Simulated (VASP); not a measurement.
# TePb (Fm-3m) in VASP: G0W0 quasiparticle levels with PBE

Aim: the G0W0 quasiparticle levels of TePb with PBE.

All numbers are computed with VASP 6.6.1; they aren't measurements. Logs are shortened: lines on timing, memory, paths and dates and some standing lists are left out, and cuts for length are marked.

**1. The cell of the first run**

Symmetry: Fm-3m, No. 225, cubic system. The conventional cell has a = 6.536 Å, b = 6.536 Å, c = 6.536 Å, α = 90.00°, β = 90.00°, γ = 90.00°. Within 4.3 Å of Te (site symmetry m-3m) lie 6 Pb at 3.27 Å. Pb (site symmetry m-3m) has 6 Te at 3.27 Å within 4.3 Å.

**2. G0W0 quasiparticle levels, PBE**

The input, POSCAR:

```
TePb
1.0
    0.0000000000      3.2678555511      3.2678555511
    3.2678555511      0.0000000000      3.2678555511
    3.2678555511      3.2678555511      0.0000000000
Te Pb
1 1
Direct
    0.5000000000      0.5000000000      0.5000000000
    0.0000000000      0.0000000000      0.0000000000
```

The input, INCAR.step1:

```
SYSTEM = TePb
  PREC = Accurate
  ENCUT = 500
  EDIFF = 1E-8
  ISMEAR = 0
  SIGMA = 0.01
  LREAL = .False.
  LASPH = .True.
  NELM = 60
  ALGO = Normal
  LWAVE = .True.
  LCHARG = .False.
  GGA = PE
```

The input, INCAR.step2:

```
SYSTEM = TePb
  PREC = Accurate
  ENCUT = 500
  EDIFF = 1E-8
  ISMEAR = 0
  SIGMA = 0.01
  LREAL = .False.
  LASPH = .True.
  NELM = 1
  ALGO = Exact
  LWAVE = .True.
  LCHARG = .False.
  GGA = PE
  NBANDS = 124
  LOPTICS = .True.
  ISTART = 1
```

The input, INCAR.step3:

```
SYSTEM = TePb
  PREC = Accurate
  ENCUT = 500
  EDIFF = 1E-8
  ISMEAR = 0
  SIGMA = 0.01
  LREAL = .False.
  LASPH = .True.
  ALGO = EVGW0
  LWAVE = .False.
  LCHARG = .False.
  GGA = PE
  NELMGW = 1
  NBANDS = 124
  ENCUTGW = 80.0
  NOMEGA = 48
  PRECFOCK = Fast
  ISTART = 1
  NBANDSGW = 19
```

The input, KPOINTS:

```
Automatic mesh
0
Gamma
  4 4 4
  0 0 0
```

Potentials or basis: VASP PAW PBE potentials, release 64 (Te_GW, Pb_d_GW).

Run with:

```sh
$ cat potpaw_PBE.64/Te_GW/POTCAR potpaw_PBE.64/Pb_d_GW/POTCAR > POTCAR
$ cp INCAR.step1 INCAR
$ mpirun -np 1 vasp_std > vasp.out
$ cp INCAR.step2 INCAR
$ mpirun -np 1 vasp_std > vasp.out
$ cp INCAR.step3 INCAR
$ mpirun -np 1 vasp_std > vasp.out
```

OUTCAR:

```text
SYSTEM = TePb
   PREC = Accurate
   ENCUT = 500
   EDIFF = 1E-8
   ISMEAR = 0
   LREAL = .False.
   LASPH = .True.
   GGA = PE
   NELMGW = 1
   ENCUTGW = 80.0
   PRECFOCK = Fast
   ISTART = 1

 ion  position               nearest neighbor table
   1  0.500  0.500  0.500-   2 3.27   2 3.27   2 3.27   2 3.27   2 3.27   2 3.27
   2  0.000  0.000  0.000-   1 3.27   1 3.27   1 3.27   1 3.27   1 3.27   1 3.27

  LATTYP: Found a face centered cubic cell.
 ALAT       =     6.5357111022

  Lattice vectors:

 A1 = (   0.0000000000,   3.2678555511,   3.2678555511)
 A2 = (   3.2678555511,   0.0000000000,   3.2678555511)
 A3 = (   3.2678555511,   3.2678555511,   0.0000000000)

Analysis of symmetry for initial positions (statically):
=====================================================================
 Subroutine PRICEL returns:
 Original cell was already a primitive cell.

 Routine SETGRP: Setting up the symmetry group for a
 face centered cubic supercell.

 Subroutine GETGRP returns: Found 48 space group operations
 (whereof 48 operations were pure point group operations)
 out of a pool of 48 trial point group operations.

The static configuration has the point symmetry O_h .

Analysis of symmetry for dynamics (positions and initial velocities):
=====================================================================
 Subroutine PRICEL returns:
 Original cell was already a primitive cell.

 Routine SETGRP: Setting up the symmetry group for a
 face centered cubic supercell.

 Subroutine GETGRP returns: Found 48 space group operations
 (whereof 48 operations were pure point group operations)
 out of a pool of 48 trial point group operations.

The dynamic configuration has the point symmetry O_h .

 Subroutine INISYM returns: Found 48 space group operations
 (whereof 48 operations are pure point group operations),
 and found     1 'primitive' translations

----------------------------------------------------------------------------------------

                                     Primitive cell

  volume of cell :      69.7941

  direct lattice vectors                    reciprocal lattice vectors
     0.000000000  3.267855551  3.267855551    -0.153005539  0.153005539  0.153005539
     3.267855551  0.000000000  3.267855551     0.153005539 -0.153005539  0.153005539
     3.267855551  3.267855551  0.000000000     0.153005539  0.153005539 -0.153005539

  length of vectors
     4.621445640  4.621445640  4.621445640     0.265013367  0.265013367  0.265013367

  position of ions in fractional coordinates (direct lattice)
     0.500000000  0.500000000  0.500000000
     0.000000000  0.000000000  0.000000000

  ion indices of the primitive-cell ions
   primitive index   ion index
                 1           1
                 2           2

----------------------------------------------------------------------------------------

 KPOINTS: Automatic mesh

Automatic generation of k-mesh.
 Grid dimensions read from file:
 generate k-points for:    4    4    4

 Generating k-lattice:

  Cartesian coordinates                     Fractional coordinates (reciprocal lattice)
    -0.038251385  0.038251385  0.038251385     0.250000000  0.000000000  0.000000000
     0.038251385 -0.038251385  0.038251385     0.000000000  0.250000000  0.000000000
     0.038251385  0.038251385 -0.038251385     0.000000000  0.000000000  0.250000000

  Length of vectors
     0.066253342  0.066253342  0.066253342

  Shift w.r.t. Gamma in fractional coordinates (k-lattice)
     0.000000000  0.000000000  0.000000000

 Subroutine IBZKPT returns following result:
 ===========================================

 Found      8 irreducible k-points:

 Following reciprocal coordinates:
            Coordinates               Weight
  0.000000  0.000000  0.000000      1.000000
  0.250000  0.000000  0.000000      8.000000
  0.500000  0.000000  0.000000      4.000000
  0.250000  0.250000  0.000000      6.000000
  0.500000  0.250000  0.000000     24.000000
 -0.250000  0.250000  0.000000     12.000000
  0.500000  0.500000  0.000000      3.000000
 -0.250000  0.500000  0.250000      6.000000
   k-points           NKPTS =      8   k-points in BZ     NKDIM =     64   number of bands    NBANDS=    124
   number of dos      NEDOS =    301   number of ions     NIONS =      2
   total plane-waves  NPLWV =  46656
   dimension x,y,z NGX =    36 NGY =   36 NGZ =   36
   dimension x,y,z NGXF=    72 NGYF=   72 NGZF=   72
   ions per type =               1   1
   NGX,Y,Z   is equivalent  to a cutoff of  12.95, 12.95, 12.95 a.u.
   NGXF,Y,Z  is equivalent  to a cutoff of  25.90, 25.90, 25.90 a.u.
 SYSTEM =  TePb
   PREC   = accura    normal or accurate (medium, high low for compatibility)
   ISTART =      1    job   : 0-new  1-cont  2-samecut
   ICHARG =      0    charge: 1-file 2-atom 10-const
   ISPIN  =      1    spin polarized calculation?
   LNONCOLLINEAR =      F non collinear calculations
   LSORBIT =      F    spin-orbit coupling
   LASPH  =      T    aspherical Exc in radial PAW
   ENCUT  =  500.0 eV  36.75 Ry    6.06 a.u.   8.43  8.43  8.43*2*pi/ulx,y,z
   NELM   =     60;   NELMIN=  2; NELMDL=  0     # of ELM steps
   EDIFF  = 0.1E-07   stopping-criterion for ELM
   LREAL  =      F    real-space projection
   EDIFFG = 0.1E-06   stopping-criterion for IOM
   NSW    =      0    number of steps for IOM
   IBRION =     -1    ionic relax: 0-MD 1-quasi-New 2-CG
   NFREE  =      0    steps in history (QN), initial steepest desc. (CG)
   ISIF   =      0    stress and relaxation
   ISYM   =      3    0-nonsym 1-usesym 2-fastsym
   POTIM  = 0.5000    time-step for ionic-motion
   TEBEG  =    0.0;   TEEND  =   0.0 temperature during run
   PSTRESS=    0.0 pullay stress
   NELECT =      22.0000    total number of electrons
   NUPDOWN=      -1.0000    fix difference up-down
   EMIN   =  10.00;   EMAX   =-10.00  energy-range for DOS
   EFERMI =   0.00;   METHOD = LEGACY
   ISMEAR =     0;   SIGMA  =   0.01  broadening in eV -4-tet -1-fermi 0-gaus
   EFERMI_NEDOS =   21; number of points for ismear=-14 and -15
   IALGO  =     38    algorithm
   IMIX   =      4    mixing-type and parameters
     AMIX     =   0.40;   BMIX     =  1.00
     AMIX_MAG =   1.60;   BMIX_MAG =  1.00
  volume/ion in A,a.u.               =      34.90       235.50
  Fermi-wavevector in a.u.,A,eV,Ry     =   1.114148  2.105434 16.889262  1.241326
  Thomas-Fermi vector in A             =   2.250740
   LORBIT       =      0    0 simple, 1 ext, 2 COOP (PROOUT), +10 PAW based schemes
   GGA     = PE    functional components
   LHFCALC =     T    Hartree Fock is set to
   PRECFOCK=fast      Normal, Fast or Accurate (Low or Medium for compatibility)
   ENCUT4O =  -1.0   cutoff for four orbital integrals eV
   NKREDX  =     1    reduce k-point grid by
   NKREDY  =     1    reduce k-point grid by
   NKREDZ  =     1    reduce k-point grid by
   AEXX    =    1.0000 exact exchange contribution
   HFSCREEN=    0.0000 screening length (either q_TF or 0.3 A-1)
   HFSCREENC=   0.0000 screening length for correlation (either q_TF or 0.3 A-1)
   ENCUTFOCK=  -1.0 apply spherical cutoff to Coloumb kernel
   IVDW    =     0    specifies the selected vdW correction
   LEPSILON=     F    determine dielectric tensor
   LRPA    =     F    only Hartree local field effects (RPA)
   LRPAFORCE           =     F    calculate RPA forces
   ENCUTGW             =  80.0    cutoff for response function in eV
   ENCUTGWSOFT         =  64.0    soft cutoff for Coulomb kernel in GW response function in eV
   ENCUTLF             =  -1.0    cutoff for local field effects
   NELMGW              =     1    number of iterations in solving QP/BSE equation
   NELMHF              =     1    number of iterations in the inner HF iteration
   NKREDLFX            =     1    NKREDLFY  =   1   NKREDLFZ  =   1
 non-spin polarized calculation
 Gauss-broadening in eV      SIGMA  =   0.01
  energy-cutoff  :      500.00
  volume of cell :       69.79
 maximum number of plane-waves:      1807
 NGX is ok and might be reduce to    36
  NGX = 18; NGY = 18; NGZ = 18
   NGX = 17   NGY = 17   NGZ = 17
 maximum number of plane-waves:       125
 NGX is ok and might be reduce to    14

 QP shifts <psi_nk| G(iteration)W_0 |psi_nk>: iteration 1
 for sc-GW calculations column KS-energies equals QP-energies in previous step
 and V_xc(KS)=  KS-energies - (<T + V_ion + V_H > + <T+V_H+V_ion>^1  + <V_x>^1)

 k-point   1 :       0.0000    0.0000    0.0000
  band No.  KS-energies  QP-energies   sigma(KS)   V_xc(KS)     V^pw_x(r,r')   Z            occupation Imag(sigma)

      1    -135.6813    -162.7035     -29.2108       5.4452     -36.1584       0.7797       2.0000       1.2877
      2     -12.9754     -21.5511     -20.6452      -9.8758     -25.3081       0.7963       2.0000       1.2023
      3     -12.9754     -21.5511     -20.6452      -9.8758     -25.3081       0.7963       2.0000       1.2023
      4     -12.9685     -21.5780     -20.6220      -9.8469     -25.2399       0.7990       2.0000       1.1811
      5     -12.9685     -21.5780     -20.6220      -9.8469     -25.2399       0.7990       2.0000       1.1811
      6     -12.9685     -21.5780     -20.6220      -9.8469     -25.2399       0.7990       2.0000       1.1811
[... 11 lines left out ...]
     18      11.1170      11.5245      -7.3904      -7.8724      -3.4554       0.8456       0.0000      -0.8657
     19      11.1351      11.5173      -5.8570      -6.3120      -1.7422       0.8400       0.0000      -0.9027

 k-point   2 :       0.2500    0.0000    0.0000
  band No.  KS-energies  QP-energies   sigma(KS)   V_xc(KS)     V^pw_x(r,r')   Z            occupation Imag(sigma)

      1    -135.6812    -162.7029     -29.2107       5.4460     -36.1583       0.7797       2.0000       1.2876
      2     -12.9815     -21.5681     -20.6361      -9.8731     -25.2987       0.7978       2.0000       1.2076
      3     -12.9815     -21.5681     -20.6361      -9.8731     -25.2987       0.7978       2.0000       1.2076
      4     -12.9672     -21.5721     -20.6233      -9.8468     -25.2414       0.7985       2.0000       1.1819
      5     -12.9611     -21.5604     -20.6363      -9.8519     -25.2569       0.7974       2.0000       1.1808
      6     -12.9611     -21.5604     -20.6363      -9.8519     -25.2569       0.7974       2.0000       1.1808
[... 11 lines left out ...]
     18      13.8008      14.4167      -7.4367      -8.1591      -3.1459       0.8526       0.0000      -1.1599
     19      14.2931      14.9418      -8.3118      -9.0773      -3.8852       0.8475       0.0000      -1.1923
[... 96 lines left out ...]
      1    -135.6811    -162.6660     -29.2102       5.4468     -36.1578       0.7786       2.0000       1.2876
      2     -13.0277     -21.5484     -20.5206      -9.8801     -25.2247       0.8008       2.0000       1.2548
      3     -12.9769     -21.5785     -20.6046      -9.8425     -25.2242       0.7992       2.0000       1.1845
      4     -12.9655     -21.5493     -20.6597      -9.8788     -25.3218       0.7962       2.0000       1.2013
      5     -12.9458     -21.5408     -20.6563      -9.8547     -25.2726       0.7957       2.0000       1.1766
      6     -12.9458     -21.5408     -20.6563      -9.8547     -25.2726       0.7957       2.0000       1.1766
[... 11 lines left out ...]
     18      14.6254      15.2875      -7.3793      -8.1598      -2.9786       0.8482       0.0000      -1.1707
     19      15.2454      16.0812      -6.8935      -7.8893      -2.2691       0.8393       0.0000      -1.1429

 k-point   8 :      -0.2500    0.5000    0.2500
  band No.  KS-energies  QP-energies   sigma(KS)   V_xc(KS)     V^pw_x(r,r')   Z            occupation Imag(sigma)

      1    -135.6812    -162.6886     -29.2103       5.4465     -36.1580       0.7793       2.0000       1.2876
      2     -13.0122     -21.5567     -20.5554      -9.8798     -25.2489       0.8004       2.0000       1.2411
      3     -12.9766     -21.5663     -20.6473      -9.8777     -25.3140       0.7976       2.0000       1.2104
      4     -12.9618     -21.5651     -20.6300      -9.8485     -25.2477       0.7980       2.0000       1.1804
      5     -12.9618     -21.5651     -20.6300      -9.8485     -25.2477       0.7980       2.0000       1.1804
      6     -12.9458     -21.5403     -20.6565      -9.8547     -25.2728       0.7957       2.0000       1.1766
[... 11 lines left out ...]
     18      14.7174      15.4505      -8.1194      -8.9867      -3.7210       0.8454       0.0000      -1.1456
     19      15.4469      16.3531      -7.5930      -8.6627      -3.0575       0.8471       0.0000      -1.2308
```

It took 7.2 min on 1 thread of Intel Xeon Platinum 8488C (Sapphire Rapids), shared host; peak memory 0.91 GiB.

Results:

```
Quasiparticle gap                                   : 1.72 eV
Least direct quasiparticle gap                      : 1.72 eV
Band gap of the starting levels on the mesh         : 0.80 eV
Least direct gap of the starting levels on the mesh : 0.80 eV
```

Caveat: the k points lie up to 0.42 Å⁻¹ apart; screening cutoff and mesh are small and nothing is extrapolated, so the quasiparticle values aren't converged; spin-orbit coupling is left out, which moves the levels of the heavy elements.

Follow-up:

The output of the VASP run above holds a warning:

```
Automatic setting of frequency mesh for GW failed. Frequency mesh
properly not suitable for determining QP energies. Consider
increasing number of kpoints.
```

The frequency grid, with NOMEGA = 48 and OMEGAMAX left to VASP, is too coarse for a Kohn–Sham gap of 0.80 eV. The warning speaks of k-points, but it appears when OMEGAMAX/NOMEGA is more than about half the Kohn–Sham gap, and a denser frequency grid ends it on the same k mesh.

So the calculation was run again with these lines in the INCAR, and nothing else changed:

```
NOMEGA = 96
OMEGAMAX = 30
```

The warning no longer appears. A third run, with NOMEGA = 192, tests whether that is enough.

|  | first run | second run | third run |
| --- | --- | --- | --- |
| quasiparticle gap (eV) | 1.72 | 1.08 | 1.06 |

The coarse grid made the gap 0.64 eV wider than the second run's. Refining further moves it by only 0.02 eV, so about 1.06 eV is the value to keep from these settings. The k mesh, the bands and the response cutoff are unchanged, so this says nothing about their convergence.

All runs used VASP 6.6.1, the later ones in a build with local bug fixes that don't change this comparison. The second took 262 s on one core of an Intel Xeon 6975P-C, on a shared host.
